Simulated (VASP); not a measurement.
# WC (Fm-3m) in VASP: vibrations by perturbation theory with PBEsol

Aim: the vibrations by perturbation theory of WC with PBEsol.

Program: VASP 6.6.1. These are calculated values, not measurements. Logs are shortened: lines on timing, memory, paths and dates and some standing lists are left out, and cuts for length are marked.

**1. The cell of the first run**

The structure is cubic, space group Fm-3m (No. 225). The conventional cell has a = 4.345 Å, b = 4.345 Å, c = 4.345 Å, α = 90.00°, β = 90.00°, γ = 90.00°. W (site symmetry m-3m) has 6 C at 2.17 Å within 2.9 Å. C (site symmetry m-3m) has 6 W at 2.17 Å within 2.9 Å.

**2. Vibrations by perturbation theory, PBEsol**

The input, INCAR:

```
  PREC = Accurate
  ENCUT = 520
  EDIFF = 1E-8
  ISMEAR = 0
  SIGMA = 0.15
  LREAL = False
  LASPH = True
  NELM = 60
  ALGO = Normal
  ISIF = 2
  LWAVE = False
  LCHARG = True
  GGA = PS
  IBRION = 8
  NSW = 1
```

The input, KPOINTS:

```
Automatic mesh
0
Gamma
  24 24 24
```

The input, POSCAR:

```
WC
1.0
    0.0000000000      2.1726853742      2.1726853742
    2.1726853742      0.0000000000      2.1726853742
    2.1726853742      2.1726853742      0.0000000000
W C
1 1
Direct
    0.0000000000      0.0000000000      0.0000000000
    0.5000000000      0.5000000000      0.5000000000
```

Potentials or basis: VASP PAW PBE potentials, release 64 (W_sv, C).

Run with:

```console
$ cat potpaw_PBE.64/W_sv/POTCAR potpaw_PBE.64/C/POTCAR > POTCAR
$ mpirun -np 1 vasp_std > vasp.out
```

OUTCAR:

```text
PREC = Accurate
   ENCUT = 520
   EDIFF = 1E-8
   ISMEAR = 0
   LREAL = False
   LASPH = True
   NELM = 60
   ISIF = 2
   GGA = PS
   IBRION = 8
   NSW = 1

 ion  position               nearest neighbor table
   1  0.000  0.000  0.000-   2 2.17   2 2.17   2 2.17   2 2.17   2 2.17   2 2.17
   2  0.500  0.500  0.500-   1 2.17   1 2.17   1 2.17   1 2.17   1 2.17   1 2.17

  LATTYP: Found a face centered cubic cell.
 ALAT       =     4.3453707484

  Lattice vectors:

 A1 = (   0.0000000000,   2.1726853742,   2.1726853742)
 A2 = (   2.1726853742,   0.0000000000,   2.1726853742)
 A3 = (   2.1726853742,   2.1726853742,   0.0000000000)

Analysis of symmetry for initial positions (statically):
=====================================================================
 Subroutine PRICEL returns:
 Original cell was already a primitive cell.

 Routine SETGRP: Setting up the symmetry group for a
 face centered cubic supercell.

 Subroutine GETGRP returns: Found 48 space group operations
 (whereof 48 operations were pure point group operations)
 out of a pool of 48 trial point group operations.

The static configuration has the point symmetry O_h .

Analysis of symmetry for dynamics (positions and initial velocities):
=====================================================================
 Subroutine PRICEL returns:
 Original cell was already a primitive cell.

 Routine SETGRP: Setting up the symmetry group for a
 face centered cubic supercell.

 Subroutine GETGRP returns: Found 48 space group operations
 (whereof 48 operations were pure point group operations)
 out of a pool of 48 trial point group operations.

The dynamic configuration has the point symmetry O_h .

 Subroutine INISYM returns: Found 48 space group operations
 (whereof 48 operations are pure point group operations),
 and found     1 'primitive' translations

----------------------------------------------------------------------------------------

                                     Primitive cell

  volume of cell :      20.5126

  direct lattice vectors                    reciprocal lattice vectors
     0.000000000  2.172685374  2.172685374    -0.230129961  0.230129961  0.230129961
     2.172685374  0.000000000  2.172685374     0.230129961 -0.230129961  0.230129961
     2.172685374  2.172685374  0.000000000     0.230129961  0.230129961 -0.230129961

  length of vectors
     3.072641123  3.072641123  3.072641123     0.398596784  0.398596784  0.398596784

  position of ions in fractional coordinates (direct lattice)
     0.000000000  0.000000000  0.000000000
     0.500000000  0.500000000  0.500000000

  ion indices of the primitive-cell ions
   primitive index   ion index
                 1           1
                 2           2

----------------------------------------------------------------------------------------

 KPOINTS: Automatic mesh

Automatic generation of k-mesh.
 Grid dimensions read from file:
 generate k-points for:   24   24   24

 Generating k-lattice:

  Cartesian coordinates                     Fractional coordinates (reciprocal lattice)
    -0.009588748  0.009588748  0.009588748     0.041666667  0.000000000  0.000000000
     0.009588748 -0.009588748  0.009588748     0.000000000  0.041666667  0.000000000
     0.009588748  0.009588748 -0.009588748     0.000000000  0.000000000  0.041666667

  Length of vectors
     0.016608199  0.016608199  0.016608199

  Shift w.r.t. Gamma in fractional coordinates (k-lattice)
     0.000000000  0.000000000  0.000000000
[... 77 lines left out ...]
   LHFCALC =     F    Hartree Fock is set to
   AEXX    =    0.0000 exact exchange contribution
   IVDW    =     0    specifies the selected vdW correction
   LEPSILON=     F    determine dielectric tensor
   LRPA    =     F    only Hartree local field effects (RPA)
 non-spin polarized calculation
 Gauss-broadening in eV      SIGMA  =   0.15
  energy-cutoff  :      520.00
  volume of cell :       20.51
 maximum number of plane-waves:       568
   NGX = 11   NGY = 11   NGZ = 11

--------------------------------------- Ionic step        1  -------------------------------------------

 number of electron      18.0000000 magnetization

 Free energy of the ion-electron system (eV)
  ---------------------------------------------------
  ext. energy  EPLUGINS =         0.00000000
  ---------------------------------------------------
  free energy    TOTEN  =       -23.00204824 eV

  energy without entropy =      -22.99133283  energy(sigma->0) =      -22.99669053

 E-fermi :  12.6700     XC(G=0): -13.9952

 val. band max:       12.6640480918   @ k =   0.3333   0.0417   0.0000
 cond. band min:      12.6764956411   @ k =  -0.2500   0.3333   0.0833
 fundamental gap:      0.0124475493
 Fermi energy:        12.6700010222

 k-point     1 :       0.0000    0.0000    0.0000
  band No.  band energies     occupation
      1     -62.6804      2.00000
      2     -26.6744      2.00000
      3     -26.6744      2.00000
      4     -26.6744      2.00000
      5      -3.3466      2.00000
      6       9.8092      2.00000
      7       9.8092      2.00000
      8       9.8092      2.00000
      9      11.5936      2.00000
     10      11.5936      2.00000
     11      11.5936      2.00000
     12      11.6746      2.00000
     13      11.6746      2.00000
[... 354 lines left out ...]
  band No.  band energies     occupation
      1     -62.6388      2.00000
      2     -27.3066      2.00000
      3     -26.7494      2.00000
      4     -26.7491      2.00000
      5       0.9928      2.00000
      6       3.1426      2.00000
      7       5.9698      2.00000
      8       6.0392      2.00000
      9      13.3765      0.00000
     10      13.7322      0.00000
     11      14.7680      0.00000
     12      18.2789      0.00000
     13      21.0580      0.00000

 [... further k-points ...]
[... 5 lines left out ...]
  --------------------------------------------------------------------------------------
  -------------------------------------------------------------------------------------
  Total        0.1457986      0.1457986      0.1457986      0.0000000      0.0000000      0.0000000
  in kB       11.3878923     11.3878923     11.3878923      0.0000000      0.0000000      0.0000000
  external PRESSURE =      11.3878923 kB  Pullay stress =       0.0000000 kB

 VOLUME and BASIS-vectors are now :
 -----------------------------------------------------------------------------
  energy-cutoff  :      520.00
  volume of cell :       20.51
      direct lattice vectors                 reciprocal lattice vectors
     0.000000000  2.172685374  2.172685374    -0.230129961  0.230129961  0.230129961
     2.172685374  0.000000000  2.172685374     0.230129961 -0.230129961  0.230129961
     2.172685374  2.172685374  0.000000000     0.230129961  0.230129961 -0.230129961

 POSITION                                       TOTAL-FORCE (eV/Angst)
 -----------------------------------------------------------------------------------
      0.00000      0.00000      0.00000         0.000000      0.000000      0.000000
      2.17269      2.17269      2.17269        -0.000000     -0.000000     -0.000000
 -----------------------------------------------------------------------------------
    total drift:                                0.000000     -0.000000     -0.000000

  FREE ENERGIE OF THE ION-ELECTRON SYSTEM (eV)
  ---------------------------------------------------
  free  energy   TOTEN  =       -23.0020482415 eV

  energy  without entropy=      -22.9913328282  energy(sigma->0) =      -22.99669053

[... ionic steps 2 to 3 ...]

--------------------------------------- Ionic step        4  -------------------------------------------

------------------------ aborting loop because EDIFF is reached ----------------------------------------

[... ionic steps 5 to 6 ...]

--------------------------------------- Ionic step        7  -------------------------------------------

 Free energy of the ion-electron system (eV)
  ---------------------------------------------------
  ---------------------------------------------------
  free energy    TOTEN  =        -0.12175973 eV

  energy without entropy =       -0.12175973

------------------------ aborting loop because EDIFF is reached ----------------------------------------

 INTERNAL STRAIN TENSOR  FOR ION    2  DIRECTION 1   (eV/Angst):
 -----------------------------------------------------------------------------
     0.00613 -0.00000  0.00000
     0.00000  0.00027 -0.00000
    -0.00000 -0.00000  0.00027

 INTERNAL STRAIN TENSOR FOR ION    2 for displacements in x,y,z  (eV/Angst):
          X           Y           Z          XY          YZ          ZX
  --------------------------------------------------------------------------------
  x     0.00000     0.00000     0.00000     0.00000     0.00000     0.00000
  y     0.00000     0.00000     0.00000     0.00000     0.00000     0.00000
  z     0.00000     0.00000     0.00000     0.00000     0.00000     0.00000

 SECOND DERIVATIVES (NOT SYMMETRIZED)
 ------------------------------------
               1X          1Y          1Z          2X          2Y          2Z
  1X    -7.484156    0.000000    0.000000    7.484156    0.000000    0.000000
  1Y     0.000000   -7.484156    0.000000    0.000000    7.484156    0.000000
  1Z     0.000000    0.000000   -7.484156    0.000000    0.000000    7.484156
  2X     7.481834    0.000000    0.000000   -7.481834    0.000000    0.000000
  2Y     0.000000    7.481834    0.000000    0.000000   -7.481834    0.000000
  2Z     0.000000    0.000000    7.481834    0.000000    0.000000   -7.481834

 Eigenvectors and eigenvalues of the dynamical matrix
 ----------------------------------------------------

   1 f  =   12.735368 THz    80.018675 2PiTHz  424.806141 cm-1    52.669225 meV
             X         Y         Z           dx          dy          dz
      0.000000  0.000000  0.000000     0.000000    0.247673    0.000000
      2.172685  2.172685  2.172685     0.000000   -0.968844    0.000000
[... 21 lines left out ...]
   6 f/i=    0.000474 THz     0.002978 2PiTHz    0.015812 cm-1     0.001960 meV
             X         Y         Z           dx          dy          dz
      0.000000  0.000000  0.000000     0.000000   -0.968844    0.000000
      2.172685  2.172685  2.172685     0.000000   -0.247673    0.000000

--------------------------------------------------------------------------------------------------------

 ELASTIC MODULI CONTR FROM IONIC RELAXATION (kBar)
 Direction    XX          YY          ZZ          XY          YZ          ZX
 --------------------------------------------------------------------------------
 XX           0.0000      0.0000      0.0000      0.0000      0.0000      0.0000
 YY           0.0000      0.0000      0.0000      0.0000      0.0000      0.0000
 ZZ           0.0000      0.0000      0.0000      0.0000      0.0000      0.0000
 XY           0.0000      0.0000      0.0000      0.0000      0.0000      0.0000
 YZ           0.0000      0.0000      0.0000      0.0000      0.0000      0.0000
 ZX           0.0000      0.0000      0.0000      0.0000      0.0000      0.0000
 --------------------------------------------------------------------------------
```

It took 10 min on 1 thread of Intel Xeon 8259CL, shared host; peak memory 0.69 GiB.

Results:

```
Highest phonon frequency at Γ : 425 cm⁻¹
```

Phonon frequencies in cm⁻¹ (negative: imaginary):
```
              q point        frequencies
(0.000, 0.000, 0.000)  0 0 0 425 425 425
```

Caveat: the cell stands under pressure or tension, which shifts response properties; the PAW data sets were made with another functional, which shifts forces and pressure a little; spin-orbit coupling is left out, which moves the levels of the heavy elements.

A second look at the settings:

There is a warning in the output of the VASP run above:

```
Your highest band is occupied at some k-points! Unless you are
performing a calculation for an insulator or semiconductor, without
unoccupied bands, you have included TOO FEW BANDS!! Please increase
the parameter NBANDS in file INCAR to ensure that the highest band
is unoccupied at all k-points. It is always recommended to include
a few unoccupied bands to accelerate the convergence of
molecular-dynamics runs (even for insulators or semiconductors),
since the presence of unoccupied bands improves wavefunction
prediction and helps to suppress 'band-crossings'.
```

With 13 bands the highest one wasn't always empty. A run without an empty band can't tell whether further states should be occupied, and if they should, its results are off.

The run was repeated with this line in the INCAR, and nothing else changed:

```
NBANDS = 19
```

The warning no longer appears.

|  | first run | second run |
| --- | --- | --- |
| lowest mode of the calculated cell (cm⁻¹) | 0 | 0 |
| highest mode of the calculated cell (cm⁻¹) | 425 | 425 |

Here the values hardly move, which could only be known by checking.

Both runs used VASP 6.6.1, the later one in a build with local bug fixes. The second took 9.2 min on one core of an Intel Xeon 6975P-C, on a shared host.
